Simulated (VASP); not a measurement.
C:

```xyz
4
Lattice="2.4598 0.0000 0.0000 -1.2299 2.1303 0.0000 0.0000 0.0000 6.5335" Properties=species:S:1:pos:R:3 pbc="T T T"
C     0.0000    0.0000    1.6334
C     0.0000    0.0000    4.9002
C     0.0000    1.4202    1.6334
C     1.2299    0.7101    4.9002
```

| Item | Value |
| --- | --- |
| Program | VASP 6.6.1 |
| Task | relaxation of cell and atoms |
| Functional | PBE |
| Dispersion | D3(BJ) |
| Potentials or basis | VASP PAW PBE potentials, recommended |
| Cutoff | 350 eV |
| k mesh | 15 × 15 × 4 |
| Occupations | gaussian, width 0.02 eV |
| Spin | no spin polarisation |

At the start: pressure -4.0 GPa; volume 8.56 Å³/atom.

Q: How do energy, volume and symmetry change on relaxing?

A: After 13 steps the energy has fallen by 10.6 meV/atom and the volume is 8.07 Å³/atom (-5.7 %); space group P6_3/mmc (No. 194).

Step by step:
```csv
step,energy change (eV),largest force (eV/Å),pressure (GPa),volume (Å³)
1,0.0000,0.0000,-3.98,34.24
2,-0.0153,0.0000,3.50,33.19
3,-0.0155,0.0000,2.86,33.28
4,-0.0260,0.0000,2.24,33.05
5,-0.0421,0.0000,0.39,32.38
6,-0.0424,0.0000,0.08,32.27
7,-0.0424,0.0000,0.13,32.29
8,-0.0424,0.0000,-0.03,32.31
9,-0.0424,0.0000,0.05,32.30
10,-0.0424,0.0000,-0.01,32.30
11,-0.0424,0.0000,-0.07,32.30
12,-0.0424,0.0000,-0.04,32.29
13,-0.0424,0.0000,-0.03,32.28
```

Final structure:
```xyz
4
Lattice="2.4569 0.0000 0.0000 -1.2285 2.1278 0.0000 0.0000 0.0000 6.1753" Properties=species:S:1:pos:R:3 pbc="T T T"
C     0.0000    0.0000    1.5438
C     2.4569    0.0000    4.6315
C     0.0000    1.4185    1.5438
C     1.2285    0.7093    4.6315
```

The PBE+D3(BJ) cell relaxation behind this (4 atoms in its input) took 47 s on one MPI rank of Intel Xeon 6975P-C (Granite Rapids). Command: `mpirun -np 1 vasp_std > vasp.out`. The host was shared with other jobs, which can slow a run.

A second look at the settings:

There is a fault in the input of the VASP run above. ENCUT = 350 eV lies below the default cutoff (ENMAX) of the C potential. An incomplete basis shows most in the stress, where it acts as a false pressure (Pulay stress), and so also in a relaxed cell. The usual choice for stresses is about 1.3 times the largest ENMAX.

So the calculation was run again with this line in the INCAR, and nothing else changed:

```
ENCUT = 520
```

|  | first run | second run |
| --- | --- | --- |
| relaxed volume per atom (Å³) | 8.07 | 8.84 |
| relaxed length of the first cell vector (Å) | 2.457 | 2.466 |
| relaxed length of the third cell vector (Å) | 6.175 | 6.712 |

With the change the relaxed volume per atom grows by 0.77 Å³ (9.5 %). As far as this setting goes, the second run's values are the better ones. The other settings and the input cell are as before, and weren't tested.

Both runs used VASP 6.6.1, the later one in a build with local bug fixes that don't change this comparison. The second took 91 s on one core of an Intel Xeon Platinum 8375C, on a shared host.
